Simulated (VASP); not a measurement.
# Al5As (F-43m) in VASP: notebook, part 2 of 2

VASP 6.6.1. Earlier steps stand in the parts before.

### 5 Single point, PBE

This run uses another cell than the first one, of 17.83 Å³/atom, 1.230 times its volume.

The input, INCAR:

```
ALGO     = Normal         # electronic algorithm
EDIFF    = 1E-6           # SCF threshold, eV
ENCUT    = 520            # plane-wave cutoff, eV
GGA      = PE             # functional
ISIF     = 2              # what is computed and relaxed
ISMEAR   = 0              # smearing method
LASPH    = T              # aspherical terms in the spheres
LCHARG   = F              # write CHGCAR
LREAL    = F              # projectors in reciprocal space
LWAVE    = F              # write WAVECAR
NBANDS   = 19             # bands
NELM     = 100            # most SCF steps
PREC     = Accurate       # precision mode
SIGMA    = 0.1            # smearing width, eV
```

The input, KPOINTS:

```
k-points
0
Gamma
  10 10 10
```

The input, POSCAR:

```
Al5As
1.0
    0.0000000000      3.7678870409      3.7678870409
    3.7678870409      0.0000000000      3.7678870409
    3.7678870409      3.7678870409      0.0000000000
Al As
5 1
Direct
    0.6245339574      0.6245339574      0.6245339574
    0.1263981279      0.6245339574      0.6245339574
    0.6245339574      0.6245339574      0.1263981279
    0.6245339574      0.1263981279      0.6245339574
    0.2500000000      0.2500000000      0.2500000000
    0.0000000000      0.0000000000      0.0000000000
```

Command:

```sh
$ cat potpaw_PBE.64/Al/POTCAR potpaw_PBE.64/As/POTCAR > POTCAR
$ mpirun -np 1 vasp_std > vasp.out
```

It took 74 s on 1 thread of Intel Xeon 6975P-C, shared host; peak memory 0.28 GiB.

Results (log left out):

- Free energy: -21.9771 eV
- Pressure: 0.0 GPa
- Band gap on the k mesh: zero (band 10 reaches 8.05 eV, above the bottom of band 11 at 5.45 eV)

Levels at points of the mesh, in eV from the Fermi level:
```csv
k point,band 7,band 8,band 9,band 10,band 11,band 12,band 13,band 14
"(0.00, 0.00, 0.00)",-2.69,-2.69,-2.69,-2.03,-1.00,-1.00,-1.00,-0.36
"(0.50, 0.00, 0.00)",-3.52,-3.52,-0.64,0.21,0.74,0.74,1.49,1.49
"(0.50, 0.50, 0.00)",-0.68,0.24,0.44,0.44,2.00,2.08,2.11,2.11
```

### 6 Relaxation of cell and atoms, PBE

This run uses another cell than the first one, of 17.78 Å³/atom, 1.226 times its volume.

The input, INCAR:

```
PREC     = Accurate       # precision mode
ENCUT    = 600            # plane-wave cutoff, eV
EDIFF    = 1E-6           # SCF threshold, eV
ISMEAR   = 0              # smearing method
SIGMA    = 0.1            # smearing width, eV
LREAL    = False          # projectors in reciprocal space
LASPH    = True           # aspherical terms in the spheres
NELM     = 100            # most SCF steps
ALGO     = Normal         # electronic algorithm
ISIF     = 3              # what is computed and relaxed
LWAVE    = False          # write WAVECAR
LCHARG   = False          # write CHGCAR
GGA      = PE             # functional
IBRION   = 2              # ionic algorithm
NSW      = 100            # ionic steps
EDIFFG   = -0.01          # ionic threshold
```

The input, KPOINTS:

```
Automatic mesh
0
Gamma
  10 10 10
```

The input, POSCAR:

```
Al5As
1.0
    0.0000000000      3.7643922999      3.7643922999
    3.7643922999      0.0000000000      3.7643922999
    3.7643922999      3.7643922999      0.0000000000
Al As
5 1
Direct
    0.6241099723      0.6241099723      0.6241099723
    0.1276700831      0.6241099723      0.6241099723
    0.6241099723      0.6241099723      0.1276700831
    0.6241099723      0.1276700831      0.6241099723
    0.2500000000      0.2500000000      0.2500000000
    0.0000000000      0.0000000000      0.0000000000
```

Potentials or basis: VASP PAW PBE potentials, release 64 (Al, As).

Command:

```sh
$ cat potpaw_PBE.64/Al/POTCAR potpaw_PBE.64/As/POTCAR > POTCAR
$ mpirun -np 1 vasp_std > vasp.out
```

OUTCAR:

```text
PREC = Accurate
   ENCUT = 600
   EDIFF = 1E-6
   ISMEAR = 0
   LREAL = False
   LASPH = True
   NELM = 100
   ISIF = 3
   GGA = PE
   IBRION = 2
   NSW = 100
   EDIFFG = -0.01

 ion  position               nearest neighbor table
   1  0.624  0.624  0.624-   2 2.64   3 2.64   4 2.64   2 2.68   4 2.68   3 2.68   5 3.12   5 3.12
                             5 3.12   6 3.12   6 3.12   6 3.12
   2  0.128  0.624  0.624-   1 2.64   3 2.64   4 2.64   4 2.68   3 2.68   1 2.68   5 3.12   5 3.12
                             5 3.12   6 3.12   6 3.12   6 3.12
   3  0.624  0.624  0.128-   1 2.64   2 2.64   4 2.64   4 2.68   2 2.68   1 2.68   5 3.12   5 3.12
                             5 3.12   6 3.12   6 3.12   6 3.12
   4  0.624  0.128  0.624-   1 2.64   2 2.64   3 2.64   2 2.68   3 2.68   1 2.68   5 3.12   5 3.12
                             5 3.12   6 3.12   6 3.12   6 3.12
[... 304 lines left out ...]
      8       4.4652      2.00000
      9       4.4652      2.00000
     10       5.1266      2.00000
     11       6.1603      2.00000
     12       6.1603      2.00000
     13       6.1603      2.00000
     14       6.7987      2.00000
[... 377 lines left out ...]
      1      -4.2771      2.00000
      2      -1.3141      2.00000
      3       0.2661      2.00000
      4       1.2733      2.00000
      5       1.6551      2.00000
      6       2.5086      2.00000
      7       5.1627      2.00000
      8       6.5041      2.00000
      9       6.8686      1.99995
     10       7.4642      0.00001
     11       8.1700      0.00000
     12       8.3267      0.00000
     13       8.7070      0.00000
     14       8.7243      0.00000

 [... further k-points ...]

------------------------ aborting loop because EDIFF is reached ----------------------------------------

  FORCE on cell =-STRESS in cart. coord.  units (eV):
  Direction    XX          YY          ZZ          XY          YZ          ZX
  --------------------------------------------------------------------------------------
  -------------------------------------------------------------------------------------
  Total       -0.0013644     -0.0013644     -0.0013644     -0.0000000      0.0000000     -0.0000000
  in kB       -0.0204179     -0.0204179     -0.0204179     -0.0000000      0.0000000     -0.0000000
  external PRESSURE =      -0.0204179 kB  Pullay stress =       0.0000000 kB
[... 21 lines left out ...]
  FREE ENERGIE OF THE ION-ELECTRON SYSTEM (eV)
  ---------------------------------------------------
  free  energy   TOTEN  =       -21.9766290706 eV

  energy  without entropy=      -21.9553137058  energy(sigma->0) =      -21.96597139

 reached required accuracy - stopping structural energy minimisation
```

OSZICAR:

```text
N       E                     dE             d eps       ncg     rms          rms(c)
DAV:   1     0.362390841718E+02    0.36239E+02   -0.83659E+03  1316   0.132E+03
DAV:   2    -0.195851137028E+02   -0.55824E+02   -0.53985E+02  1646   0.145E+02
DAV:   3    -0.223337160494E+02   -0.27486E+01   -0.26897E+01  1768   0.285E+01
DAV:   4    -0.223678529113E+02   -0.34137E-01   -0.34015E-01  1514   0.371E+00
[... 16 lines left out ...]
DAV:   6    -0.219766141083E+02    0.39876E-06   -0.24231E-06   890   0.863E-03
   2 F= -.21976614E+02 E0= -.21965946E+02  d E =-.162904E-02
       N       E                     dE             d eps       ncg     rms          rms(c)
DAV:   1    -0.219766325175E+02   -0.18010E-04   -0.35117E-04  1502   0.112E-01    0.938E-03
DAV:   2    -0.219766292709E+02    0.32466E-05   -0.20520E-05  1468   0.310E-02    0.465E-03
DAV:   3    -0.219766290706E+02    0.20030E-06   -0.35109E-06  1350   0.103E-02
   3 F= -.21976629E+02 E0= -.21965971E+02  d E =-.164400E-02
```

It took 2.9 min on 1 thread of Intel Xeon 6975P-C, shared host; peak memory 0.38 GiB.

What came out:

```
Free energy                            : -21.9766 eV
Relaxed volume                         : 17.84 Å³/atom
Relaxed cell                           : a = 5.330 Å, b = 5.330 Å, c = 5.330 Å, α = 60.00°, β = 60.00°, γ = 60.00°
Space group after relaxing (to 0.05 Å) : F-43m (No. 216)
Energy gained by relaxing              : 0.3 meV/atom
Ionic steps                            : 3
Pressure after relaxing                : 0.0 GPa
```

The path:
```csv
step,energy change (eV),largest force (eV/Å),pressure (GPa),volume (Å³)
1,0.0000,0.1249,0.24,106.69
2,-0.0016,0.0118,-0.03,107.10
3,-0.0016,0.0005,0.00,107.06
```

Final structure:
```yaml
crystal:
  lattice:
    - [0.00000, 3.76882, 3.76882]
    - [3.76882, 0.00000, 3.76882]
    - [3.76882, 3.76882, 0.00000]
  atoms:
    - { symbol: Al, position: [0.62453, 0.62453, 0.62453] }
    - { symbol: Al, position: [0.12641, 0.62453, 0.62453] }
    - { symbol: Al, position: [0.62453, 0.62453, 0.12641] }
    - { symbol: Al, position: [0.62453, 0.12641, 0.62453] }
    - { symbol: Al, position: [0.25000, 0.25000, 0.25000] }
    - { symbol: As, position: [0.00000, 0.00000, 0.00000] }
```

Caveat: the bands computed are all filled at some k points, so no gap is given.

### 7 The runs side by side

```csv
task,cell,k mesh,cutoff (eV),gap on the mesh (eV),pressure (GPa),relaxed volume (Å³/atom)
single point,"a = 4.974 Å, angles 60.0°, 6 atoms",4 × 4 × 4,520,none,21.2,-
single point,"a = 5.324 Å, angles 60.0°, 6 atoms",4 × 4 × 4,520,none,0.1,-
relaxation of cell and atoms,"relaxed from a = 4.974 Å, angles 60.0°, 6 atoms",4 × 4 × 4,600,-,0.0,17.86
single point,"a = 5.329 Å, angles 60.0°, 6 atoms",10 × 10 × 10,520,none,0.0,-
relaxation of cell and atoms,"relaxed from a = 5.324 Å, angles 60.0°, 6 atoms",10 × 10 × 10,600,-,0.0,17.84
```

Alike in all rows: level PBE; potentials or basis VASP PAW PBE potentials, release 64 (Al, As); no spin polarisation; smearing gaussian 0.1 eV.

Caveats: some runs use coarse meshes; the bands computed are all filled at some k points, so no gap is given (some runs); the volume moved by over 15 % at a fixed basis, so the end points are rough (some runs).

Absolute energies hang on the potentials; compare differences alone.

A closer look at the VASP input:

The output of one of the VASP runs behind these results (Al5As, PBE, 4×4×4 mesh; its input isn't in this part, but step 7 uses its results) holds a warning:

```
Your highest band is occupied at some k-points! Unless you are
performing a calculation for an insulator or semiconductor, without
unoccupied bands, you have included TOO FEW BANDS!! Please increase
the parameter NBANDS in file INCAR to ensure that the highest band
is unoccupied at all k-points. It is always recommended to include
a few unoccupied bands to accelerate the convergence of
molecular-dynamics runs (even for insulators or semiconductors),
since the presence of unoccupied bands improves wavefunction
prediction and helps to suppress 'band-crossings'.
```

With 14 bands the highest one wasn't always empty. A run without an empty band can't tell whether further states should be occupied, and if they should, its results are off.

So the calculation was run again with this line in the INCAR, all else as before:

```
NBANDS = 20
```

The warning no longer appears.

|  | first run | second run |
| --- | --- | --- |
| energy per atom, σ → 0 (eV) | -3.6381 | -3.6403 |
| relaxed volume per atom (Å³) | 17.86 | 17.83 |

With the change the energy per atom falls by 0.0022 eV. As far as this setting goes, the second run's values are the better ones. But the second run ends far from its input cell, whose plane waves it kept, so it should be relaxed again from there. The other settings and the input cell are as before, and weren't tested.

Both runs used VASP 6.6.1, the later one in a build with local bug fixes that don't change this comparison. The second took 35 s on one core of an Intel Xeon 6975P-C, on a shared host.
